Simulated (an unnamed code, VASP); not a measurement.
# TeMoS in two plane-wave programs, part 2 of 2

One calculation is typed for both programs; each brings its own data sets. How far apart do they land? The cell is taken from a series of runs on this material, whose earlier steps may have relaxed, scaled, displaced or heated it; both programs get it as it stands.

VASP 6.6.1 and the unnamed code.

So far: The structure; the unnamed code: zone-centre phonons, PBEsol.

## (3) VASP: zone-centre phonons, PBEsol

Level of this step: PBEsol, no spin polarisation; plane waves and PAW (Mo_sv, S, Te) (VASP).

The same cell, functional and mesh now go to VASP, with its own data sets.

Lines of VASP's logs that name or quote its potential files are left out.

Input file INCAR:

```
SYSTEM = TeMoS
PREC = Accurate
ENCUT = 500
EDIFF = 1E-08
NELM = 120
ISMEAR = 0
SIGMA = 0.01
LREAL = .FALSE.
ALGO = Normal
GGA = PS
NBANDS = 19
LASPH = .TRUE.
LORBIT = 11
LWAVE = .FALSE.
LCHARG = .FALSE.
ISIF = 2
LDIPOL = .TRUE.
IDIPOL = 3
DIPOL = 0.5 0.5 0.328
LVHAR = .TRUE.
IBRION = 8
GGA_COMPAT = .FALSE.
EFERMI = MIDGAP
NELMDL = -8
KPAR = 2
```

Input file POSCAR:

```
TeMoS
1.0
    3.3143230745      0.0000000000      0.0000000000
   -1.6571615372      2.8128822193      0.0000000000
    0.0000000000      0.0000000000     30.4000000000
Mo S Te
1 1 1
Direct
    0.3323149259      0.6646298517      0.3325835578
    0.6672576233      0.3345152466      0.3812691874
    0.6670941175      0.3341882349      0.2696998865
```

Input file KPOINTS:

```
Automatic mesh
0
Gamma
9 9 1
0 0 0
```

The projector-augmented-wave data sets are Mo_sv, S and Te (PBE family, release 64).

On the command line:

```sh
$ mpirun -np 2 vasp_std
```

Numbers of over 12 decimals in the logs are rounded to 6 here.

What it wrote:

```text
[banner, memory and clock lines left out]
running    2 mpi-ranks, on    1 nodes
 distrk:  each k-point on    1 cores,    2 groups
 distr:  one band on    1 cores,    1 groups

 POSCAR found type information on POSCAR MoS Te
 POSCAR found :  3 types and       3 ions
|                                                                             |
|               ----> ADVICE to this user running VASP <----                  |
|                                                                             |
|     You enforced a specific xc type in the INCAR file but a different       |
|     [... a line on the potential file left out ...]
|     I HOPE YOU KNOW WHAT YOU ARE DOING!                                     |
|                                                                             |

 LDA part: xc-table for (Slater+PW92), standard interpolation
 POSCAR, INCAR and KPOINTS ok, starting setup
 FFT: planning ... GRIDC
 FFT: planning ... GRID_SOFT
 FFT: planning ... GRID
 WAVECAR not read
 entering main loop
       N       E                     dE             d eps       ncg     rms          rms(c)
DAV:   1     0.141958101553E+03    0.14196E+03   -0.12388E+04  1350   0.985E+02
DAV:   2    -0.100579733557E+02   -0.15202E+03   -0.14853E+03  1332   0.203E+02
DAV:   3    -0.223003900693E+02   -0.12242E+02   -0.12180E+02  1330   0.528E+01
[... 4 lines left out ...]
DAV:   8    -0.224897780187E+02   -0.13071E-07   -0.13002E-07  1482   0.110E-03    0.212E+01
DAV:   9    -0.215500676002E+02    0.93971E+00   -0.66107E+00  1139   0.166E+01    0.812E+00
DAV:  10    -0.214848654372E+02    0.65202E-01   -0.36840E+00  1096   0.102E+01    0.474E+00
DAV:  11    -0.213229383594E+02    0.16193E+00   -0.13728E+00  1016   0.639E+00    0.171E+00
DAV:  12    -0.213097673639E+02    0.13171E-01   -0.78675E-02  1082   0.163E+00    0.814E-01
DAV:  13    -0.213077901192E+02    0.19772E-02   -0.10548E-02  1134   0.727E-01    0.451E-01
DAV:  14    -0.213069337591E+02    0.85636E-03   -0.41255E-03  1123   0.334E-01    0.153E-01
[...]
DAV:  26    -0.213075920819E+02   -0.38357E-05   -0.10262E-07   991   0.104E-03    0.172E-03
DAV:  27    -0.213075940462E+02   -0.19643E-05   -0.45706E-08   975   0.884E-04    0.705E-04
DAV:  28    -0.213075946816E+02   -0.63544E-06   -0.48727E-09   944   0.265E-04    0.529E-04
DAV:  29    -0.213075950323E+02   -0.35064E-06   -0.12598E-09   863   0.140E-04    0.372E-04
DAV:  30    -0.213075952034E+02   -0.17113E-06   -0.89144E-10   860   0.128E-04    0.154E-04
DAV:  31    -0.213075952661E+02   -0.62704E-07    0.30584E-10   785   0.942E-05    0.501E-05
DAV:  32    -0.213075952817E+02   -0.15643E-07    0.70355E-10   710   0.367E-05    0.183E-05
DAV:  33    -0.213075952878E+02   -0.60768E-08    0.75052E-10   648   0.190E-05
   1 F= -.21307595E+02 E0= -.21307595E+02  d E =0.000000E+00
 Linear response reoptimize wavefunctions to high precision
DAV:   1    -0.213075952900E+02   -0.21391E-08    0.75864E-10   783   0.123E-05
DAV:   2    -0.213075952900E+02    0.72760E-11    0.77433E-10   663   0.349E-06
 Linear response DOF=           9
 Linear response progress:
  Degree of freedom:   1/  9
       N       E                     dE             d eps       ncg     rms          rms(c)
RMM:   1    -0.774839443041E+00   -0.77484E+00    0.39287E+00  1680   0.209E+01
RMM:   2    -0.570197912572E+00    0.20464E+00   -0.30491E-01  2332   0.377E+00    0.166E-01
RMM:   3    -0.569900907987E+00    0.29700E-03   -0.71671E-03  3144   0.563E-01    0.899E-02
RMM:   4    -0.569020340718E+00    0.88057E-03   -0.54712E-04  3659   0.169E-01    0.320E-02
[...]
RMM:   2    -0.936494853558E-01    0.16158E-01   -0.13837E-02  2586   0.566E-01    0.132E-01
RMM:   3    -0.940207991790E-01   -0.37131E-03   -0.56414E-04  2623   0.132E-01    0.747E-02
RMM:   4    -0.942562532050E-01   -0.23545E-03   -0.64618E-05  2708   0.500E-02    0.148E-02
RMM:   5    -0.942480626241E-01    0.81906E-05   -0.38729E-06  2882   0.113E-02    0.633E-03
RMM:   6    -0.942279638228E-01    0.20099E-04   -0.38379E-07  2785   0.422E-03    0.207E-03
RMM:   7    -0.942376921892E-01   -0.97284E-05   -0.13737E-07  2670   0.157E-03    0.603E-04
RMM:   8    -0.942371867054E-01    0.50548E-06   -0.93303E-09  2964   0.383E-04    0.171E-04
RMM:   9    -0.942365213405E-01    0.66536E-06    0.19512E-08  2776   0.990E-05    0.486E-05
RMM:  10    -0.942362322074E-01    0.28913E-06   -0.19846E-08  2727   0.598E-05    0.171E-05
RMM:  11    -0.942363323690E-01   -0.10016E-06   -0.27404E-08  2844   0.221E-05    0.623E-06
RMM:  12    -0.942363791299E-01   -0.46761E-07   -0.59917E-11  2962   0.118E-05    0.240E-06
RMM:  13    -0.942363824244E-01   -0.32945E-08    0.53162E-09  2744   0.627E-06    0.866E-07
 first order change of Fermi-energy  -0.45976E-03
 force on displaced ion       2 direction 1 :  -9.288  -0.001   0.000
 Linear response progress:
  Degree of freedom:   5/  9
       N       E                     dE             d eps       ncg     rms          rms(c)
[...]
RMM:   4    -0.143121175925E+00    0.32558E-02   -0.25884E-03  1449   0.264E-01    0.165E-01
RMM:   5    -0.143160235809E+00   -0.39060E-04   -0.70064E-04  1470   0.129E-01    0.126E-01
RMM:   6    -0.143253688882E+00   -0.93453E-04   -0.16753E-04  1482   0.731E-02    0.310E-02
RMM:   7    -0.143370588582E+00   -0.11690E-03   -0.27743E-05  1703   0.222E-02    0.127E-02
RMM:   8    -0.143486134215E+00   -0.11555E-03   -0.59516E-06  1573   0.106E-02    0.395E-03
RMM:   9    -0.143522341865E+00   -0.36208E-04   -0.12519E-06  1590   0.488E-03    0.219E-03
RMM:  10    -0.143582499386E+00   -0.60158E-04   -0.18168E-06  1688   0.405E-03    0.107E-03
RMM:  11    -0.143606214004E+00   -0.23715E-04    0.42710E-08  1616   0.193E-03    0.840E-04
RMM:  12    -0.143622811412E+00   -0.16597E-04   -0.10847E-07  1643   0.168E-03    0.380E-04
RMM:  13    -0.143625713201E+00   -0.29018E-05   -0.61743E-07  1750   0.101E-03    0.241E-04
RMM:  14    -0.143626500735E+00   -0.78753E-06   -0.10092E-07  1703   0.735E-04    0.163E-04
[...]
RMM:  19    -0.143621851013E+00    0.20538E-06   -0.31747E-08  1748   0.323E-05    0.495E-06
RMM:  20    -0.143621749439E+00    0.10157E-06   -0.76590E-09  1645   0.212E-05    0.231E-06
RMM:  21    -0.143621763858E+00   -0.14419E-07   -0.66330E-09  1534   0.784E-06    0.157E-06
RMM:  22    -0.143621794742E+00   -0.30884E-07   -0.33026E-11  1455   0.601E-06    0.830E-07
RMM:  23    -0.143621865016E+00   -0.70274E-07   -0.35461E-09  1464   0.468E-06    0.128E-06
RMM:  24    -0.143621917373E+00   -0.52358E-07   -0.45120E-09  1431   0.362E-06    0.445E-07
RMM:  25    -0.143621948616E+00   -0.31242E-07   -0.29221E-09  1207   0.310E-06    0.382E-07
RMM:  26    -0.143621949092E+00   -0.47637E-09    0.10298E-09  1167   0.297E-06    0.818E-08
 first order change of Fermi-energy  -0.21972E+01
 force on displaced ion       2 direction 3 :  -0.000  -0.304  -9.047
 Linear response progress:
  Degree of freedom:   7/  9
       N       E                     dE             d eps       ncg     rms          rms(c)
RMM:   1    -0.366917199973E-01   -0.36692E-01   -0.21427E-02  3741   0.870E-01
RMM:   2    -0.336089119144E-01    0.30828E-02   -0.31560E-03  2656   0.261E-01    0.687E-02
RMM:   3    -0.336578309758E-01   -0.48919E-04   -0.21105E-04  2672   0.625E-02    0.385E-02
RMM:   4    -0.336628480106E-01   -0.50170E-05   -0.19443E-05  2752   0.194E-02    0.222E-02
RMM:   5    -0.336727487272E-01   -0.99007E-05   -0.79449E-06  2609   0.137E-02    0.257E-03
RMM:   6    -0.336665754338E-01    0.61733E-05   -0.13143E-06  2843   0.357E-03    0.598E-04
RMM:   7    -0.336653242873E-01    0.12511E-05   -0.37010E-07  2957   0.888E-04    0.521E-04
RMM:   8    -0.336648402438E-01    0.48404E-06   -0.74461E-08  2782   0.238E-04    0.108E-04
RMM:   9    -0.336648478031E-01   -0.75593E-08   -0.37236E-08  2714   0.113E-04    0.244E-05
 first order change of Fermi-energy  -0.18041E-03
 force on displaced ion       3 direction 1 :  -6.714  -0.002  -0.000
 Linear response progress:
  Degree of freedom:   8/  9
       N       E                     dE             d eps       ncg     rms          rms(c)
RMM:   1    -0.360036498360E-01   -0.36004E-01   -0.22584E-02  2267   0.861E-01
RMM:   2    -0.329757445586E-01    0.30279E-02   -0.32100E-03  1602   0.255E-01    0.684E-02
RMM:   3    -0.330168866429E-01   -0.41142E-04   -0.21187E-04  1620   0.609E-02    0.382E-02
RMM:   4    -0.330210296116E-01   -0.41430E-05   -0.10221E-05  1678   0.190E-02    0.219E-02
RMM:   5    -0.330301768666E-01   -0.91473E-05   -0.41042E-06  1600   0.138E-02    0.393E-03
RMM:   6    -0.330279679010E-01    0.22090E-05   -0.57844E-07  1575   0.454E-03    0.186E-03
RMM:   7    -0.330234693709E-01    0.44985E-05   -0.73935E-08  1678   0.208E-03    0.433E-04
RMM:   8    -0.330230678473E-01    0.40152E-06   -0.72425E-09  1808   0.443E-04    0.387E-04
RMM:   9    -0.330228401151E-01    0.22773E-06    0.30497E-09  1732   0.141E-04    0.239E-05
RMM:  10    -0.330228247576E-01    0.15357E-07   -0.79696E-09  1817   0.356E-05    0.871E-06
RMM:  11    -0.330228191391E-01    0.56185E-08    0.35445E-09  1737   0.115E-05    0.406E-06
 first order change of Fermi-energy  -0.19240E-01
 force on displaced ion       3 direction 2 :  -0.000  -6.780   0.188
 Linear response progress:
  Degree of freedom:   9/  9
       N       E                     dE             d eps       ncg     rms          rms(c)
RMM:   1    -0.114903347658E+00   -0.11490E+00   -0.26973E-02  2382   0.165E+00
RMM:   2    -0.918507758965E-01    0.23053E-01   -0.14623E-02  1660   0.564E-01    0.311E-01
RMM:   3    -0.877809231057E-01    0.40699E-02   -0.19132E-02  1733   0.435E-01    0.240E-01
[... 15 lines left out ...]
RMM:  19    -0.858142785127E-01    0.45743E-06   -0.26801E-08  1723   0.539E-05    0.788E-06
RMM:  20    -0.858141856278E-01    0.92885E-07   -0.23495E-08  1731   0.260E-05    0.347E-06
RMM:  21    -0.858141870201E-01   -0.13923E-08    0.12765E-09  1611   0.100E-05    0.204E-06
 first order change of Fermi-energy  -0.19514E+00
 force on displaced ion       3 direction 3 :   0.000   0.184  -6.405
 Linear response finished
```

OUTCAR, selected parts (step 3):

```text
ion  position               nearest neighbor table
   1  0.332  0.665  0.333-   2 2.40   2 2.41   2 2.41   3 2.68   3 2.70   3 2.70
   2  0.667  0.335  0.381-   1 2.40   1 2.41   1 2.41
   3  0.667  0.334  0.270-   1 2.68   1 2.70   1 2.70

  LATTYP: Found a base centered orthorhombic cell.
 ALAT       =     3.3143230745
 B/A-ratio  =     1.6974097914
 C/A-ratio  =     9.1723103984

 Subroutine GETGRP returns: Found  2 space group operations
 (whereof  2 operations were pure point group operations)

The static configuration has the point symmetry C_1h.

 Found     25 irreducible k-points:

   k-points           NKPTS =     25   k-points in BZ     NKDIM =     25   number of bands    NBANDS=     19

   dimension x,y,z NGX =    24 NGY =   24 NGZ =  224
   dimension x,y,z NGXF=    48 NGYF=   48 NGZF=  448

   ENCUT  =  500.0 eV  36.75 Ry    6.06 a.u.   6.04  5.95 55.43*2*pi/ulx,y,z

   NELECT =      26.0000    total number of electrons

 k-points in reciprocal lattice and weights: Automatic mesh
   0.00000000  0.00000000  0.00000000       0.012
   0.11111111 -0.00000000  0.00000000       0.049
   0.22222222 -0.00000000  0.00000000       0.049
   0.33333333  0.00000000  0.00000000       0.049
   0.44444444 -0.00000000  0.00000000       0.049
   0.00000000  0.11111111  0.00000000       0.025
   0.11111111  0.11111111  0.00000000       0.049
   0.22222222  0.11111111  0.00000000       0.049
   0.33333333  0.11111111  0.00000000       0.049
[...]
0.00000000  0.44444444  0.00000000       0.025
   0.11111111  0.44444444  0.00000000       0.025

 dipolmoment           0.000000      0.000000      0.073344 electrons x Angstroem

 average (electrostatic) potential at core
       1 -83.6166       2 -93.6573       3 -96.4852

  Total        0.3288039      1.4742258      0.0440159      0.0000000     -0.0007830     -0.0000000
  in kB        1.8587780      8.3340215      0.2488284      0.0000000     -0.0044264     -0.0000000
  external PRESSURE =       3.4805427 kB  Pullay stress =       0.0000000 kB

  energy-cutoff  :      500.00
  volume of cell :      283.41
      direct lattice vectors                 reciprocal lattice vectors
     3.314323074  0.000000000  0.000000000     0.301720737  0.177753621  0.000000000
    -1.657161537  2.812882219  0.000000000     0.000000000  0.355507242  0.000000000
     0.000000000  0.000000000 30.400000000     0.000000000  0.000000000  0.032894737

 POSITION                                       TOTAL-FORCE (eV/Angst)
 -----------------------------------------------------------------------------------
      0.00000      1.86953     10.11054         0.000000      0.000021      0.023788
      1.65716      0.94095     11.59058        -0.000000     -0.000377      0.004026
      1.65716      0.94003      8.19888         0.000000      0.000356     -0.027813
 -----------------------------------------------------------------------------------
    total drift:                               -0.000000      0.000384     -0.000226

 Eigenvectors and eigenvalues of the dynamical matrix
 ----------------------------------------------------

   1 f  =   13.498573 THz    84.814033 2PiTHz  450.263916 cm-1    55.825585 meV
             X         Y         Z           dx          dy          dz
      0.000000  1.869525 10.110540    -0.000000   -0.015275   -0.865872
      1.657162  0.940952 11.590583     0.000000    0.028200    0.496960
      1.657162  0.940032  8.198877     0.000000   -0.000852    0.047614

   2 f  =   10.270700 THz    64.532709 2PiTHz  342.593662 cm-1    42.476181 meV
             X         Y         Z           dx          dy          dz
      0.000000  1.869525 10.110540    -0.000000   -0.593648    0.041331
      1.657162  0.940952 11.590583     0.000000    0.794977    0.010541
      1.657162  0.940032  8.198877     0.000000    0.116030   -0.017618

   3 f  =   10.143850 THz    63.735691 2PiTHz  338.362422 cm-1    41.951575 meV
             X         Y         Z           dx          dy          dz
      0.000000  1.869525 10.110540     0.594762   -0.000000    0.000000
      1.657162  0.940952 11.590583    -0.795440    0.000000    0.000000
      1.657162  0.940032  8.198877    -0.116330    0.000000   -0.000000

   4 f  =    7.902871 THz    49.655200 2PiTHz  263.611386 cm-1    32.683632 meV
             X         Y         Z           dx          dy          dz
      0.000000  1.869525 10.110540     0.000000   -0.016526   -0.360410
      1.657162  0.940952 11.590583    -0.000000    0.029542   -0.690175
      1.657162  0.940032  8.198877    -0.000000   -0.000738    0.626591

   5 f  =    4.874445 THz    30.627041 2PiTHz  162.593984 cm-1    20.159076 meV
             X         Y         Z           dx          dy          dz
      0.000000  1.869525 10.110540    -0.000000   -0.521676   -0.010584
      1.657162  0.940952 11.590583    -0.000000   -0.490813   -0.005267
      1.657162  0.940032  8.198877     0.000000    0.697721   -0.001686

   6 f  =    4.851821 THz    30.484890 2PiTHz  161.839329 cm-1    20.065510 meV
             X         Y         Z           dx          dy          dz
      0.000000  1.869525 10.110540    -0.520839    0.000000    0.000000
      1.657162  0.940952 11.590583    -0.491512    0.000000    0.000000
      1.657162  0.940032  8.198877     0.697956   -0.000000    0.000000

   7 f/i=    0.003119 THz     0.019600 2PiTHz    0.104054 cm-1     0.012901 meV
             X         Y         Z           dx          dy          dz
      0.000000  1.869525 10.110540    -0.000000    0.612315   -0.000013
      1.657162  0.940952 11.590583    -0.000000    0.354077   -0.000100
      1.657162  0.940032  8.198877    -0.000000    0.706894    0.000170

   8 f/i=    0.004602 THz     0.028913 2PiTHz    0.153496 cm-1     0.019031 meV
             X         Y         Z           dx          dy          dz
      0.000000  1.869525 10.110540     0.612360    0.000000   -0.000000
      1.657162  0.940952 11.590583     0.354529    0.000000   -0.000000
      1.657162  0.940032  8.198877     0.706629    0.000000    0.000000

   9 f/i=    4.582192 THz    28.790762 2PiTHz  152.845478 cm-1    18.950416 meV
             X         Y         Z           dx          dy          dz
      0.000000  1.869525 10.110540     0.000000    0.000463   -0.344311
      1.657162  0.940952 11.590583     0.000000    0.008661   -0.525880
      1.657162  0.940032  8.198877    -0.000000   -0.004633   -0.777691

 ELASTIC MODULI CONTR FROM IONIC RELAXATION (kBar)
 Direction    XX          YY          ZZ          XY          YZ          ZX
 --------------------------------------------------------------------------------
 XX        -119.9407    -84.7186   -234.5031     -0.0000      5.0529      0.0000
 YY         -84.7186   -116.3296   -226.9303     -0.0000     -9.8535     -0.0000
 ZZ        -234.5031   -226.9303   -553.4360     -0.0000     -1.4131     -0.0000
 XY          -0.0000     -0.0000     -0.0000    -11.8587     -0.0000      8.7248
 YZ           5.0529     -9.8535     -1.4131     -0.0000   -254.9563     -0.0000
 ZX           0.0000     -0.0000     -0.0000      8.7248     -0.0000   -206.8631
 --------------------------------------------------------------------------------

 vacuum level on the upper side and lower side of the slab         3.600         2.176
```

This run has no spin polarisation, so a moment on Mo, if there is one, isn't seen. The gap is read on the k-mesh alone, so it is an upper bound where the band edges lie off the mesh. Energies printed during the response cycles are not total energies of the cell. The PAW data sets were made with PBE, which is usual practice but a small mismatch for other functionals.

## (4) Comparison

Known differences besides the potentials themselves: fixed occupations in the unnamed code, narrow Gaussian smearing in VASP; the unnamed code cuts the interaction across the vacuum, VASP repeats the sheet with a dipole correction (LDIPOL); the data sets hold 36 valence electrons in the unnamed code (on its PAW soft_1 files) and 26 in VASP; the cutoff is 420 eV in the unnamed code and 500 eV in VASP; the unnamed code makes its cores anew for this functional, VASP keeps those of its PBE data sets. Total energies have different zeros and are not compared.

Compared:

```csv
quantity,unnamed code,VASP,difference
frequency 1 of the sorted lists (cm⁻¹),0.0,-152.8,+152.8
```

That frequency is where the two lists differ most. Here are all the zone-centre modes by rising frequency (cm⁻¹; imaginary ones negative). Three are rigid translations and should lie at zero:

```csv
program,modes
unnamed code,"0.0, 0.0, 0.0, 161.7, 162.4, 231.7, 338.7, 342.6, 421.8"
VASP,"-152.8, -0.2, -0.1, 161.8, 162.6, 263.6, 338.4, 342.6, 450.3"
```

Not compared: the zone-centre modes one by one (VASP has an acoustic mode far from zero). Where the cell holds vacuum, a pressure given here is an average over it and none of the material.

## (5) Outcome

- difference in frequency 1 of the sorted lists (zone-centre phonons, PBEsol): 153 cm⁻¹

What this shows: The difference in frequency 1 of the sorted lists is 153 cm⁻¹ (zone-centre phonons, PBEsol). The data sets hold unlike numbers of valence electrons (36 in the unnamed code and 26 in VASP), so part of the differences may come from the potentials. What causes the difference of the zone-centre phonons, PBEsol pair stays open here. How closely two codes agree says nothing of how well the functional describes the real material.

## Going back: the dipole correction in a response run

The input of VASP's phonon run in step 3 combines linear response (IBRION = 8) with the dipole correction (LDIPOL). VASP doesn't warn of that, but in this version the combination can spoil the modes that move atoms along the normal. The modes show it: a free slab can be moved in any direction at no cost, so three of them must be zero, yet only two lie within 10 cm⁻¹ of zero.

The rerun leaves the dipole correction out. Changes to INCAR:

```diff
-LDIPOL = .TRUE.
-IDIPOL = 3
-DIPOL = 0.5 0.5 0.328
-LVHAR = .TRUE.
-KPAR = 2
+KPAR = 8
```

KPAR shares the k points among the ranks. The runs side by side:

| run | LDIPOL |
| --- | --- |
| first run | on |
| rerun | off |
| finite displacements | on |

The modes in cm⁻¹, with imaginary ones negative and each column sorted, so that a row need not be the same vibration throughout:

| no. | first run | rerun | finite displacements | unnamed code, unchanged |
| --- | --- | --- | --- | --- |
| 1 | -152.8 | -0.2 | -0.1 | 0.0 |
| 2 | -0.2 | -0.1 | -0.1 | 0.0 |
| 3 | -0.1 | 0.0 | 0.0 | 0.0 |
| 4 | 161.8 | 161.9 | 161.8 | 161.7 |
| 5 | 162.6 | 162.6 | 162.5 | 162.4 |
| 6 | 263.6 | 232.6 | 232.5 | 231.7 |
| 7 | 338.4 | 338.4 | 338.4 | 338.7 |
| 8 | 342.6 | 342.5 | 342.3 | 342.6 |
| 9 | 450.3 | 421.9 | 421.9 | 421.8 |

Finite displacements (IBRION = 6) are an independent check, and do work with the dipole correction. Row by row, the rerun and that check differ by at most 0.2 cm⁻¹. The first run was on 2 MPI ranks of AMD EPYC 9R14 (Zen 4), shared host. The new runs used another build of VASP 6.6.1, on 8 MPI ranks of AMD EPYC (Zen 4) in a virtual machine, shared host.

Row by row, the first run and the rerun differ most at no. 1 (-152.8 against -0.2 cm⁻¹), no. 6 (263.6 against 232.6 cm⁻¹) and no. 9 (450.3 against 421.9 cm⁻¹). Row by row, the rerun and the unnamed code differ by at most 1.0 cm⁻¹. The new values replace the first ones. The other numbers above are still those of the first settings.

[Lines on the potential files, build, host, timing and source positions are cut from VASP's logs without a mark.]

[Logs are printed without paths, hosts, clocks, repeated set-up lines and the standing remarks that a program may print on its own settings, such as how far it seeks lower states.]

[Hosts, paths, dates, database ids (printed as entryN), source tags and the programs' standing remarks are cut or masked in the printed files.]

[VASP runs that did not converge can be left out without a line of their own.]
